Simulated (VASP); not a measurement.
Runs of VASP 6.6.1 on As5S. The structure is that of space group P-6m2 (No. 187), or close to it. The cells are those of the table. 

```tsv
task	cell	k mesh	cutoff (eV)	gap on the mesh (eV)	pressure (GPa)	relaxed volume (Å³/atom)	largest force (eV/Å)
single point	a = 3.593, b = 3.593, c = 17.044 Å, angles 90.0, 90.0, 120.0°, 6 atoms	6 × 6 × 1	520	none	-13.2	-	(b)
relaxation of cell and atoms	relaxed from a = 3.593, b = 3.593, c = 17.044 Å, angles 90.0, 90.0, 120.0°, 6 atoms	6 × 6 × 1	600	-	0.0	20.88	0.02
single point	a = 3.105, b = 3.105, c = 15.384 Å, angles 90.0, 90.0, 120.0°, 6 atoms	6 × 6 × 1	520	none	0.1	-	0.04
relaxation of cell and atoms	relaxed from a = 3.105, b = 3.105, c = 15.384 Å, angles 90.0, 90.0, 120.0°, 6 atoms	12 × 12 × 4	600	none	0.0	(a)	0.01
single point	a = 3.649, b = 3.649, c = 10.649 Å, angles 90.0, 90.0, 120.0°, 6 atoms	12 × 12 × 4	520	none	0.1	-	0.02
```

Alike in all rows: level PBE; potentials or basis VASP PAW PBE potentials, release 64 (As, S); no spin polarisation; smearing gaussian 0.1 eV.

Q: Estimate the missing entries.

A: (a) 20.48; (b) 0.74.

Caveats: some runs use coarse meshes; this functional lacks dispersion, which binds the layers, so the pressure and a relaxed spacing across them are unreliable (some runs); the volume moved by over 15 % at a fixed basis, so the end points are rough (some runs); the bands computed are all filled at some k points, so no gap is given (some runs).

A k mesh can miss the band edges, and the runs leave out spin-orbit coupling on As.

A gap of «none» marks levels without a gap at the run's occupations.

Wall times with 6 atoms in the input: PBE single point (3 runs), 15 to 87 s each; PBE cell relaxation (2 runs), 9.6 to 57 min each. They ran on one MPI rank of Intel Xeon 6975P-C (Granite Rapids). Launch command: `mpirun -np 1 vasp_std > vasp.out`. The times give a sense of scale, and aren't a controlled comparison. The hosts were shared, so the times are rough.

A second look at the settings:

The output of one of the VASP runs behind these results (As5S, PBE, 6×6×1 mesh) holds a warning:

```
Your highest band is occupied at some k-points! Unless you are
performing a calculation for an insulator or semiconductor, without
unoccupied bands, you have included TOO FEW BANDS!! Please increase
the parameter NBANDS in file INCAR to ensure that the highest band
is unoccupied at all k-points. It is always recommended to include
a few unoccupied bands to accelerate the convergence of
molecular-dynamics runs (even for insulators or semiconductors),
since the presence of unoccupied bands improves wavefunction
prediction and helps to suppress 'band-crossings'.
```

With 19 bands the highest one wasn't always empty. A run without an empty band can't tell whether further states should be occupied, and if they should, its results are off.

So the calculation was run again with this line in the INCAR, all else as before:

```
NBANDS = 27
```

The warning no longer appears.

|  | first run | second run |
| --- | --- | --- |
| energy per atom, σ → 0 (eV) | -4.0624 | -4.0672 |
| relaxed volume per atom (Å³) | 20.88 | 20.79 |

With the change the energy per atom falls by 0.0048 eV. As far as this setting goes, the second run's values are the better ones. But the second run ends far from its input cell, whose plane waves it kept, so it should be relaxed again from there. The other settings and the input cell are as before, and weren't tested.

Both runs used VASP 6.6.1, the later one in a build with local bug fixes that don't change this comparison. The second took 11 min on one core of an Intel Xeon 6975P-C, on a shared host.
